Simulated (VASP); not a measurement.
Set up this calculation in VASP 6.6.1, as the native input.

```yaml
Task: relaxation of cell and atoms
Functional: PBE
Potentials_or_basis: VASP PAW PBE potentials, release 64 (Ti_sv, B)
Cutoff: 500 eV
k_mesh: 15 × 15 × 12
Occupations: fermi-dirac, width 1 eV
Spin: no spin polarisation
Dipole_correction: no
Further_INCAR_settings: ALGO = Normal; EDIFF = 1e-07; IBRION = 2; EDIFFG = -0.005; NSW = 80; ISIF = 3
```

The structure of TiB2 lies in POSCAR:

```
TiB2
1.0
    3.0259273000      0.0000000000      0.0000000000
   -1.5129637000      2.6205299000      0.0000000000
    0.0000000000      0.0000000000      3.2287677000
Ti B
1 2
Direct
    0.0000000000      0.0000000000      0.0000000000
    0.3333333300      0.6666666700      0.5000000000
    0.6666666700      0.3333333300      0.5000000000
```

These files were run (other wordings do the same):

INCAR

```
PREC = Accurate ; ENCUT = 500
EDIFF = 1E-7 ; ISMEAR = -1
SIGMA = 1.0 ; LREAL = F
LASPH = T ; NELM = 120
ALGO = Normal ; ISIF = 3
LWAVE = F ; LCHARG = F
GGA = PE ; IBRION = 2
NSW = 80 ; EDIFFG = -0.005
GGA_COMPAT = F ; NELMIN = 4
```

KPOINTS

```
Automatic mesh
0
Gamma
  15 15 12
```

Potentials or basis: VASP PAW PBE potentials, release 64 (Ti_sv, B).

Run with:

```console
$ cat potpaw_PBE.64/Ti_sv/POTCAR potpaw_PBE.64/B/POTCAR > POTCAR
$ mpirun -np 1 vasp_std > vasp.out
```

It gave:

| Property | Result |
| --- | --- |
| Relaxed volume | 9.17 Å³/atom |
| Relaxed cell | a = 3.070 Å, b = 3.070 Å, c = 3.370 Å, α = 90.00°, β = 90.00°, γ = 120.00° |
| Space group after relaxing (to 0.1 Å) | P6/mmm (No. 191) |
| Energy gained by relaxing | 28.8 meV/atom |
| Ionic steps | 6 |
| Pressure after relaxing | -0.1 GPa |
| Band gap on the k mesh | zero (bands 9 and 10 overlap by 0.47 eV) |

Caveat: so wide a smearing shifts energies and pressures.

It took 5.4 min on 1 thread of Intel Xeon 8259CL, on a shared host, peak memory 0.2 GiB.

A second look at the settings:

There is a warning in the output of the VASP run above:

```
Your highest band is occupied at some k-points! Unless you are
performing a calculation for an insulator or semiconductor, without
unoccupied bands, you have included TOO FEW BANDS!! Please increase
the parameter NBANDS in file INCAR to ensure that the highest band
is unoccupied at all k-points. It is always recommended to include
a few unoccupied bands to accelerate the convergence of
molecular-dynamics runs (even for insulators or semiconductors),
since the presence of unoccupied bands improves wavefunction
prediction and helps to suppress 'band-crossings'.
```

With 13 bands the highest one wasn't always empty. A run without an empty band can't tell whether further states should be occupied, and if they should, its results are off.

So the calculation was run again with this line in the INCAR, and nothing else changed:

```
NBANDS = 19
```

The warning no longer appears.

|  | first run | second run |
| --- | --- | --- |
| energy per atom, σ → 0 (eV) | -8.0166 | -8.0108 |
| relaxed volume per atom (Å³) | 9.17 | 9.18 |
| relaxed length of the first cell vector (Å) | 3.070 | 3.071 |
| relaxed length of the third cell vector (Å) | 3.370 | 3.371 |

With the change the energy per atom rises by 0.0058 eV. As far as this setting goes, the second run's values are the better ones. But the second run ends far from its input cell, whose plane waves it kept, so it should be relaxed again from there. The other settings and the input cell are as before, and weren't tested.

Both runs used VASP 6.6.1, the later one in a build with local bug fixes that don't change this comparison. The second took 178 s on one core of an Intel Xeon 6975P-C, on a shared host.
